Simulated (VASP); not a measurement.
Here is a VASP 6.6.1 calculation.

File INCAR:

```
SYSTEM = Mg3B
PREC     = Accurate       ! precision mode
ENCUT    = 600            ! plane-wave cutoff, eV
EDIFF    = 1E-7           ! SCF threshold, eV
ISMEAR   = 0              ! smearing method
SIGMA    = 0.1            ! smearing width, eV
LREAL    = .False.        ! projectors in reciprocal space
LASPH    = .True.         ! aspherical terms in the spheres
NELM     = 80             ! most SCF steps
ALGO     = Normal         ! electronic algorithm
ISIF     = 3              ! what is computed and relaxed
LWAVE    = .False.        ! write WAVECAR
LCHARG   = .False.        ! write CHGCAR
GGA      = PE             ! functional
IBRION   = 2              ! ionic algorithm
NSW      = 90             ! ionic steps
EDIFFG   = -0.04          ! ionic threshold
```

Contents of KPOINTS:

```
regular mesh
0
Gamma
  4 4 4
  0 0 0
```

Contents of POSCAR:

```
Mg3B
1.0
    3.9368916194      0.0000000000      0.0000000000
    0.0000000000      3.9368916194      0.0000000000
    0.0000000000      0.0000000000      3.9368916194
Mg B
3 1
Direct
    0.0000000000      0.5000000000      0.5000000000
    0.5000000000      0.0000000000      0.5000000000
    0.5000000000      0.5000000000      0.0000000000
    0.0000000000      0.0000000000      0.0000000000
```

Potentials or basis: VASP PAW PBE potentials, release 64 (Mg, B).

The run is started by

```bash
$ cat potpaw_PBE.64/Mg/POTCAR potpaw_PBE.64/B/POTCAR > POTCAR
$ mpirun -np 1 vasp_std > vasp.out
```

(1) What does it give for the relaxed cell?

(2) Estimate the relaxed volume.

Answers

(1) a = 4.044 Å, b = 4.044 Å, c = 4.044 Å, α = 90.00°, β = 90.00°, γ = 90.00°.

(2) 16.54 Å³/atom.

Caveat: the k points lie up to 0.39 Å⁻¹ apart in the final cell.

Cost: the PBE cell relaxation behind this (4 atoms in its input) took 22 s of wall time on one MPI rank of AMD EPYC 7R43 (Zen 3). The host was shared, so the time is rough.

A closer look at the VASP input:

The output of the VASP run above holds a warning:

```
Your highest band is occupied at some k-points! Unless you are
performing a calculation for an insulator or semiconductor, without
unoccupied bands, you have included TOO FEW BANDS!! Please increase
the parameter NBANDS in file INCAR to ensure that the highest band
is unoccupied at all k-points. It is always recommended to include
a few unoccupied bands to accelerate the convergence of
molecular-dynamics runs (even for insulators or semiconductors),
since the presence of unoccupied bands improves wavefunction
prediction and helps to suppress 'band-crossings'.
```

With 8 bands the highest one wasn't always empty. A run without an empty band can't tell whether further states should be occupied, and if they should, its results are off.

The run was repeated with this line in the INCAR, and nothing else changed:

```
NBANDS = 14
```

The warning no longer appears.

|  | first run | second run |
| --- | --- | --- |
| relaxed volume per atom (Å³) | 16.54 | 16.54 |
| relaxed length of the first cell vector (Å) | 4.044 | 4.044 |

Here the values hardly move, which could only be known by checking.

Both runs used VASP 6.6.1, the later one in a build with local bug fixes. The second took 20 s on one core of an Intel Xeon 6975P-C, on a shared host.
